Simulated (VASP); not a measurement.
A run of VASP 6.6.1 is set up as follows.

Contents of INCAR:

```
PREC = Accurate
ENCUT = 520
EDIFF = 1E-6
ISMEAR = 0
SIGMA = 0.02
LREAL = Auto
LASPH = True
NELM = 120
ALGO = Normal
ISIF = 2
LWAVE = False
LCHARG = False
GGA = PE
NBANDS = 83
GGA_COMPAT = False
```

Contents of KPOINTS:

```
regular mesh
0
Gamma
  3 3 3
```

File POSCAR:

```
Mg9O8
1.0
    0.0000000000      4.0150000000      4.0150000000
    4.0150000000      0.0000000000      4.0150000000
    4.0150000000      4.0150000000      0.0000000000
Mg O
9 8
Direct
   -0.0216249751      0.0647680427     -0.0204097104
   -0.0013543934      0.0009210958      0.5012364723
   -0.0217655338      0.4789137244     -0.0206539160
   -0.0216782898      0.4790569841      0.5653858973
    0.5003885936      0.0009771865     -0.0007078403
    0.5003372389      0.0009424200      0.5012296586
    0.5643357442      0.4790012392     -0.0205242587
    0.5003348766      0.4991665935      0.5012766752
    1.1248412577      0.6251550625      1.1258587281
    0.2542010273      0.2381312794      0.2546044001
    0.2786336722      0.2408947613      0.7412504809
    0.2539790229      0.7543777075      0.2546348387
    0.2540357235      0.7544706020      0.7387346222
    0.7402157308      0.2408613901      0.2799313051
    0.7403042674      0.2408839666      0.7413505786
    0.7377891074      0.7545413345      0.2546415023
    0.7402566894      0.7794170100      0.7412110861
```

Potentials or basis: VASP PAW PBE potentials, release 64 (Mg_sv, O).

Run with:

```console
$ cat potpaw_PBE.64/Mg_sv/POTCAR potpaw_PBE.64/O/POTCAR > POTCAR
$ mpirun -np 1 vasp_std > vasp.out
```

Q: Estimate the band gap on the k mesh.

A: Zero (bands 69 and 70 overlap by 0.57 eV).

Q: Estimate the largest force.

A: 0.043 eV/Å.

Forces on the atoms (eV/Å):
```
Mg  -0.019  0.015 -0.015
Mg  -0.005  0.009  0.004
Mg   0.023  0.025  0.027
Mg  -0.017 -0.013  0.012
Mg   0.006  0.007 -0.009
Mg  -0.007 -0.006 -0.008
Mg   0.019 -0.022 -0.021
Mg   0.008 -0.003  0.002
Mg  -0.001 -0.001  0.002
O    0.002  0.010 -0.008
O   -0.022  0.014  0.018
O    0.014  0.007  0.011
O   -0.002 -0.005  0.006
O    0.004  0.010 -0.017
O   -0.026 -0.023 -0.013
O    0.016 -0.005 -0.006
O    0.007 -0.019  0.015
```

Caveat: the k points lie up to 0.45 Å⁻¹ apart, too coarse for converged energies and pressures of a metal.

Follow-up:

There is a fault in the input of the VASP run above. ENCUT = 520 eV leaves little margin over the default cutoff (ENMAX) of the Mg_sv potential. An incomplete basis shows most in the stress, where it acts as a false pressure (Pulay stress), and so also in a relaxed cell. The usual choice for stresses is about 1.3 times the largest ENMAX.

So the calculation was run again with this line in the INCAR, all else as before:

```
ENCUT = 650
```

|  | first run | second run |
| --- | --- | --- |
| pressure (GPa) | 89.18 | 90.60 |
| largest force on an atom (eV/Å) | 0.043 | 0.044 |

With the change the pressure rises by 1.42 GPa. As far as this setting goes, the second run's values are the better ones. The other settings and the input cell are as before, and weren't tested.

Both runs used VASP 6.6.1, the later one in a build with local bug fixes that don't change this comparison. The second took 262 s on one core of an Intel Xeon 6975P-C, on a shared host.
